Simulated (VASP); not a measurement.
# KEu3 (Pm-3m) in VASP: notebook

The runs below take KEu3 through single point, with PBE.

All numbers are computed with VASP 6.6.1; they aren't measurements. Logs are shortened: lines on timing, memory, paths and dates and some standing lists are left out, and cuts for length are marked.

## Step 1: The cell of the first run

It takes space group Pm-3m (No. 221, cubic). Conventional cell: a = 5.885 Å, b = 5.885 Å, c = 5.885 Å, α = 90.00°, β = 90.00°, γ = 90.00°. Within 5.5 Å of K (site symmetry m-3m) lie 12 Eu at 4.16 Å. Within 5.5 Å of Eu (site symmetry 4/mmm) lie 4 K at 4.16 Å and 8 Eu at 4.16 Å.

## Step 2: Single point, PBE, collinear spin, ferromagnetic start

The input, INCAR:

```
  ALGO = Normal
  EDIFF = 1E-6
  ENCUT = 600
  GGA = PE
  GGA_COMPAT = False
  ISIF = 2
  ISMEAR = -1
  ISPIN = 2
  LASPH = True
  LCHARG = False
  LMAXMIX = 6
  LORBIT = 11
  LREAL = False
  LWAVE = False
  MAGMOM = 0 7 7 7
  NBANDS = 42
  NELM = 200
  PREC = Accurate
  SIGMA = 0.05
```

The input, KPOINTS:

```
k-points
0
Gamma
  3 3 3
```

The input, POSCAR:

```
KEu3
1.0
    5.8850400000      0.0000000000      0.0000000000
    0.0000000000      5.8850400000      0.0000000000
    0.0000000000      0.0000000000      5.8850400000
K Eu
1 3
Direct
    0.0000000000      0.0000000000      0.0000000000
    0.0000000000      0.5000000000      0.5000000000
    0.5000000000      0.0000000000      0.5000000000
    0.5000000000      0.5000000000      0.0000000000
```

Potentials or basis: VASP PAW PBE potentials, release 64 (K_sv, Eu).

Started as:

```sh
cat potpaw_PBE.64/K_sv/POTCAR potpaw_PBE.64/Eu/POTCAR > POTCAR
mpirun -np 1 vasp_std > vasp.out
```

OUTCAR:

```text
EDIFF = 1E-6
   ENCUT = 600
   GGA = PE
   ISIF = 2
   ISMEAR = -1
   ISPIN = 2
   LASPH = True
   LORBIT = 11
   LREAL = False
   NELM = 200
   PREC = Accurate

 ion  position               nearest neighbor table
   1  0.000  0.000  0.000-
   2  0.000  0.500  0.500-
   3  0.500  0.000  0.500-
   4  0.500  0.500  0.000-

  LATTYP: Found a simple cubic cell.
 ALAT       =     5.8850400000

  Lattice vectors:

 A1 = (   5.8850400000,   0.0000000000,   0.0000000000)
 A2 = (   0.0000000000,   5.8850400000,   0.0000000000)
 A3 = (   0.0000000000,   0.0000000000,   5.8850400000)

Analysis of symmetry for initial positions (statically):
=====================================================================
 Subroutine PRICEL returns:
 Original cell was already a primitive cell.

 Routine SETGRP: Setting up the symmetry group for a
 simple cubic supercell.

 Subroutine GETGRP returns: Found 48 space group operations
 (whereof 48 operations were pure point group operations)
 out of a pool of 48 trial point group operations.

The static configuration has the point symmetry O_h .

Analysis of symmetry for dynamics (positions and initial velocities):
=====================================================================
 Subroutine PRICEL returns:
 Original cell was already a primitive cell.

 Routine SETGRP: Setting up the symmetry group for a
 simple cubic supercell.

 Subroutine GETGRP returns: Found 48 space group operations
 (whereof 48 operations were pure point group operations)
 out of a pool of 48 trial point group operations.

The dynamic configuration has the point symmetry O_h .

Analysis of structural, dynamic, and magnetic symmetry:
=====================================================================
 Subroutine PRICEL returns:
 Original cell was already a primitive cell.

 Routine SETGRP: Setting up the symmetry group for a
 simple cubic supercell.

 Subroutine GETGRP returns: Found 48 space group operations
 (whereof 48 operations were pure point group operations)
 out of a pool of 48 trial point group operations.

The overall configuration has the point symmetry O_h .

 Subroutine INISYM returns: Found 48 space group operations
 (whereof 48 operations are pure point group operations),
 and found     1 'primitive' translations

----------------------------------------------------------------------------------------

                                     Primitive cell

  volume of cell :     203.8207

  direct lattice vectors                    reciprocal lattice vectors
     5.885040000  0.000000000  0.000000000     0.169922379  0.000000000  0.000000000
     0.000000000  5.885040000  0.000000000     0.000000000  0.169922379  0.000000000
     0.000000000  0.000000000  5.885040000     0.000000000  0.000000000  0.169922379

  length of vectors
     5.885040000  5.885040000  5.885040000     0.169922379  0.169922379  0.169922379

  position of ions in fractional coordinates (direct lattice)
     0.000000000  0.000000000  0.000000000
     0.000000000  0.500000000  0.500000000
     0.500000000  0.000000000  0.500000000
     0.500000000  0.500000000  0.000000000

  ion indices of the primitive-cell ions
   primitive index   ion index
                 1           1
                 2           2
                 3           3
                 4           4

----------------------------------------------------------------------------------------

 KPOINTS: k-points

Automatic generation of k-mesh.
 Grid dimensions read from file:
 generate k-points for:    3    3    3

 Generating k-lattice:

  Cartesian coordinates                     Fractional coordinates (reciprocal lattice)
     0.056640793  0.000000000  0.000000000     0.333333333  0.000000000  0.000000000
     0.000000000  0.056640793  0.000000000     0.000000000  0.333333333  0.000000000
     0.000000000  0.000000000  0.056640793     0.000000000  0.000000000  0.333333333

  Length of vectors
     0.056640793  0.056640793  0.056640793

  Shift w.r.t. Gamma in fractional coordinates (k-lattice)
     0.000000000  0.000000000  0.000000000

 Subroutine IBZKPT returns following result:
 ===========================================

 Found      4 irreducible k-points:

 Following reciprocal coordinates:
            Coordinates               Weight
  0.000000  0.000000  0.000000      1.000000
  0.333333  0.000000  0.000000      6.000000
  0.333333  0.333333  0.000000     12.000000
  0.333333  0.333333  0.333333      8.000000
   k-points           NKPTS =      4   k-points in BZ     NKDIM =      4   number of bands    NBANDS=     42
   number of dos      NEDOS =    301   number of ions     NIONS =      4
   total plane-waves  NPLWV = 110592
   dimension x,y,z NGX =    48 NGY =   48 NGZ =   48
   dimension x,y,z NGXF=    96 NGYF=   96 NGZF=   96
   ions per type =               1   3
   NGX,Y,Z   is equivalent  to a cutoff of  13.56, 13.56, 13.56 a.u.
   NGXF,Y,Z  is equivalent  to a cutoff of  27.12, 27.12, 27.12 a.u.
 SYSTEM =  unknown system
   PREC   = accura    normal or accurate (medium, high low for compatibility)
   ISTART =      0    job   : 0-new  1-cont  2-samecut
   ICHARG =      2    charge: 1-file 2-atom 10-const
   ISPIN  =      2    spin polarized calculation?
   LNONCOLLINEAR =      F non collinear calculations
   LSORBIT =      F    spin-orbit coupling
   LASPH  =      T    aspherical Exc in radial PAW
   ENCUT  =  600.0 eV  44.10 Ry    6.64 a.u.  11.75 11.75 11.75*2*pi/ulx,y,z
   NELM   =    200;   NELMIN=  2; NELMDL= -5     # of ELM steps
   EDIFF  = 0.1E-05   stopping-criterion for ELM
   LREAL  =      F    real-space projection
   EDIFFG = 0.1E-04   stopping-criterion for IOM
   NSW    =      0    number of steps for IOM
   IBRION =     -1    ionic relax: 0-MD 1-quasi-New 2-CG
   NFREE  =      0    steps in history (QN), initial steepest desc. (CG)
   ISIF   =      2    stress and relaxation
   ISYM   =      2    0-nonsym 1-usesym 2-fastsym
   POTIM  = 0.5000    time-step for ionic-motion
   TEBEG  =    0.0;   TEEND  =   0.0 temperature during run
   PSTRESS=    0.0 pullay stress
   NELECT =      60.0000    total number of electrons
   NUPDOWN=      -1.0000    fix difference up-down
   EMIN   =  10.00;   EMAX   =-10.00  energy-range for DOS
   EFERMI =   0.00;   METHOD = LEGACY
   ISMEAR =    -1;   SIGMA  =   0.05  broadening in eV -4-tet -1-fermi 0-gaus
   EFERMI_NEDOS =   21; number of points for ismear=-14 and -15
   IALGO  =     38    algorithm
   IMIX   =      4    mixing-type and parameters
     AMIX     =   0.40;   BMIX     =  1.00
     AMIX_MAG =   1.60;   BMIX_MAG =  1.00
  volume/ion in A,a.u.               =      50.96       343.86
  Fermi-wavevector in a.u.,A,eV,Ry     =   1.089037  2.057981 16.136521  1.186001
  Thomas-Fermi vector in A             =   2.225231
   LORBIT       =     11    0 simple, 1 ext, 2 COOP (PROOUT), +10 PAW based schemes
   GGA     = PE    functional components
   LHFCALC =     F    Hartree Fock is set to
   AEXX    =    0.0000 exact exchange contribution
   IVDW    =     0    specifies the selected vdW correction
   LEPSILON=     F    determine dielectric tensor
   LRPA    =     F    only Hartree local field effects (RPA)
 spin polarized calculation
  energy-cutoff  :      600.00
  volume of cell :      203.82
 maximum number of plane-waves:      6859
 NGX is ok and might be reduce to    48
   NGX = 23   NGY = 23   NGZ = 23

 number of electron      59.9999999 magnetization      21.7820505

 Free energy of the ion-electron system (eV)
  ---------------------------------------------------
  ext. energy  EPLUGINS =         0.00000000
  ---------------------------------------------------
  free energy    TOTEN  =       -34.55271844 eV

  energy without entropy =      -34.51772497  energy(sigma->0) =      -34.53522170

 E-fermi :   1.1861     XC(G=0):  -7.7413

 val. band max:        1.1717409868   @ k =   0.3333   0.0000   0.0000
 cond. band min:       1.2280714306   @ k =   0.0000   0.0000   0.0000
 fundamental gap:      0.0563304438
 Fermi energy:         1.1861474251

 spin component 1

 k-point     1 :       0.0000    0.0000    0.0000
  band No.  band energies     occupation
      1     -40.6577      1.00000
      2     -40.6447      1.00000
      3     -40.6447      1.00000
      4     -29.7990      1.00000
      5     -19.5298      1.00000
      6     -19.5298      1.00000
[... 34 lines left out ...]
     41       0.8323      0.99916
     42       1.2281      0.30185
[... 93 lines left out ...]
      1     -40.6512      1.00000
      2     -40.6479      1.00000
      3     -40.6479      1.00000
      4     -29.7989      1.00000
      5     -19.5424      1.00000
      6     -19.5093      1.00000
[... 34 lines left out ...]
     41       0.8485      0.99883
     42       1.2761      0.14191
 Fermi energy:         1.1861474251

 spin component 2

 k-point     1 :       0.0000    0.0000    0.0000
  band No.  band energies     occupation
      1     -37.5042      1.00000
      2     -37.4865      1.00000
      3     -37.4865      1.00000
      4     -29.7896      1.00000
      5     -17.2634      1.00000
      6     -17.2634      1.00000
[... 34 lines left out ...]
     41       5.6493      0.00000
     42       5.6623      0.00000
[... 94 lines left out ...]
      2     -37.4909      1.00000
      3     -37.4909      1.00000
      4     -29.7895      1.00000
      5     -17.2826      1.00000
      6     -17.2345      1.00000
[... 34 lines left out ...]
     41       5.5616      0.00000
     42       5.5828      0.00000

------------------------ aborting loop because EDIFF is reached ----------------------------------------

  FORCE on cell =-STRESS in cart. coord.  units (eV):
  Direction    XX          YY          ZZ          XY          YZ          ZX
  --------------------------------------------------------------------------------------
  -------------------------------------------------------------------------------------
  Total       -0.1588979     -0.1588979     -0.1588979      0.0000000     -0.0000000      0.0000000
  in kB       -1.2490515     -1.2490515     -1.2490515      0.0000000     -0.0000000      0.0000000
  external PRESSURE =      -1.2490515 kB  Pullay stress =       0.0000000 kB

 VOLUME and BASIS-vectors are now :
 -----------------------------------------------------------------------------
  energy-cutoff  :      600.00
  volume of cell :      203.82
      direct lattice vectors                 reciprocal lattice vectors
     5.885040000  0.000000000  0.000000000     0.169922379  0.000000000  0.000000000
     0.000000000  5.885040000  0.000000000     0.000000000  0.169922379  0.000000000
     0.000000000  0.000000000  5.885040000     0.000000000  0.000000000  0.169922379

 POSITION                                       TOTAL-FORCE (eV/Angst)
 -----------------------------------------------------------------------------------
      0.00000      0.00000      0.00000         0.000000      0.000000      0.000000
      0.00000      2.94252      2.94252         0.000000      0.000000      0.000000
      2.94252      0.00000      2.94252         0.000000      0.000000      0.000000
      2.94252      2.94252      0.00000         0.000000      0.000000      0.000000
 -----------------------------------------------------------------------------------
    total drift:                                0.000000      0.000000     -0.000000

  FREE ENERGIE OF THE ION-ELECTRON SYSTEM (eV)
  ---------------------------------------------------
  free  energy   TOTEN  =       -34.5527184357 eV

  energy  without entropy=      -34.5177249687  energy(sigma->0) =      -34.53522170

 total charge

# of ion       s       p       d       f       tot
--------------------------------------------------
    1        1.994   5.552   0.024   0.000   7.570
    2        2.085   5.725   0.190   6.724  14.724
    3        2.085   5.725   0.190   6.724  14.724
    4        2.085   5.725   0.190   6.724  14.724
--------------------------------------------------
tot          8.251  22.726   0.594  20.172  51.742

 magnetization (x)

# of ion       s       p       d       f       tot
--------------------------------------------------
    1       -0.001   0.006   0.004   0.000   0.009
    2       -0.003  -0.105   0.088   6.723   6.703
    3       -0.003  -0.105   0.088   6.723   6.703
    4       -0.003  -0.105   0.088   6.723   6.703
--------------------------------------------------
tot         -0.010  -0.309   0.267  20.168  20.117
```

Run time: 4.1 min. Hardware: 1 thread of Intel Xeon 6975P-C (Granite Rapids), shared host; peak memory 0.43 GiB.

Results:

* Free energy: -34.5527 eV
* Pressure: -0.1 GPa
* Net moment: 21.78 μB per cell
* Site moments: K +0.01; Eu +6.70 μB
* Valence electrons inside the program's atomic spheres: K 7.57; Eu 14.72

Caveat: spin-orbit coupling is left out, which moves the levels of the heavy elements; without U or exact exchange the f levels are misplaced, which can close gaps and shift moments and volumes. The state reached can hang on the start; a lower one may exist.

## Step 3: Single point, PBE, collinear spin, ferromagnetic start

The input, INCAR:

```
SYSTEM = KEu3
PREC = Accurate
ENCUT = 600
EDIFF = 1E-6
ISMEAR = -1
SIGMA = 0.05
LREAL = .False.
LASPH = .True.
NELM = 200
ALGO = Normal
ISIF = 2
LWAVE = .False.
LCHARG = .False.
ISPIN = 2
MAGMOM = 0 7 7 7
LORBIT = 11
LMAXMIX = 6
GGA = PE
NBANDS = 42
GGA_COMPAT = .False.
```

The input, KPOINTS:

```
Automatic mesh
0
Gamma
  3 3 3
  0 0 0
```

POSCAR is that of step 2.

Potentials or basis: VASP PAW PBE potentials, release 64 (K_sv, Eu).

Started as:

```sh
cat potpaw_PBE.64/K_sv/POTCAR potpaw_PBE.64/Eu/POTCAR > POTCAR
mpirun -np 1 vasp_std > vasp.out
```

Wall time 4.2 min (1 thread of Intel Xeon 6975P-C (Granite Rapids), shared host); peak memory 0.42 GiB.

It converged, with:

| Item | Value |
| --- | --- |
| Free energy | -34.5527 eV |
| Pressure | -0.1 GPa |
| Net moment | 21.78 μB per cell |
| Site moments | K +0.01; Eu +6.70 μB |
| Valence electrons inside the program's atomic spheres | K 7.57; Eu 14.72 |

Levels at points of the mesh, in eV from the Fermi level:
Spin up:
```csv
k point,band 37,band 38,band 39,band 40,band 41,band 42
"(0.00, 0.00, 0.00)",-0.36,-0.36,-0.36,-0.35,-0.35,0.04
```
Spin down:
| k point | band 15 | band 16 | band 17 | band 18 | band 19 | band 20 | band 21 | band 22 | band 23 | band 24 |
| --- | --- | --- | --- | --- | --- | --- | --- | --- | --- | --- |
| (0.00, 0.00, 0.00) | -14.50 | -14.50 | -3.22 | -0.35 | -0.11 | -0.11 | 0.70 | 0.70 | 0.70 | 1.97 |

Caveat: spin-orbit coupling is left out, which moves the levels of the heavy elements; without U or exact exchange the f levels are misplaced, which can close gaps and shift moments and volumes. The state reached can hang on the start; a lower one may exist.

Checking the settings:

The output of one of the VASP runs behind these results (KEu3, PBE, 3×3×3 mesh) holds a warning:

```
Your highest band is occupied at some k-points! Unless you are
performing a calculation for an insulator or semiconductor, without
unoccupied bands, you have included TOO FEW BANDS!! Please increase
the parameter NBANDS in file INCAR to ensure that the highest band
is unoccupied at all k-points. It is always recommended to include
a few unoccupied bands to accelerate the convergence of
molecular-dynamics runs (even for insulators or semiconductors),
since the presence of unoccupied bands improves wavefunction
prediction and helps to suppress 'band-crossings'.
```

With 42 bands the highest one wasn't always empty. A run without an empty band can't tell whether further states should be occupied, and if they should, its results are off.

So the calculation was run again with this line in the INCAR, and nothing else changed:

```
NBANDS = 59
```

The warning no longer appears.

|  | first run | second run |
| --- | --- | --- |
| energy per atom, σ → 0 (eV) | -8.6338 | -8.6338 |
| pressure (GPa) | -0.12 | -0.15 |
| size of the cell's net moment (μB) | 21.78 | 21.79 |

Here the changes are small in absolute terms, which could only be known by checking.

Both runs used VASP 6.6.1, the later one in a build with local bug fixes. The second took 192 s on one core of an Intel Xeon 6975P-C, on a shared host.
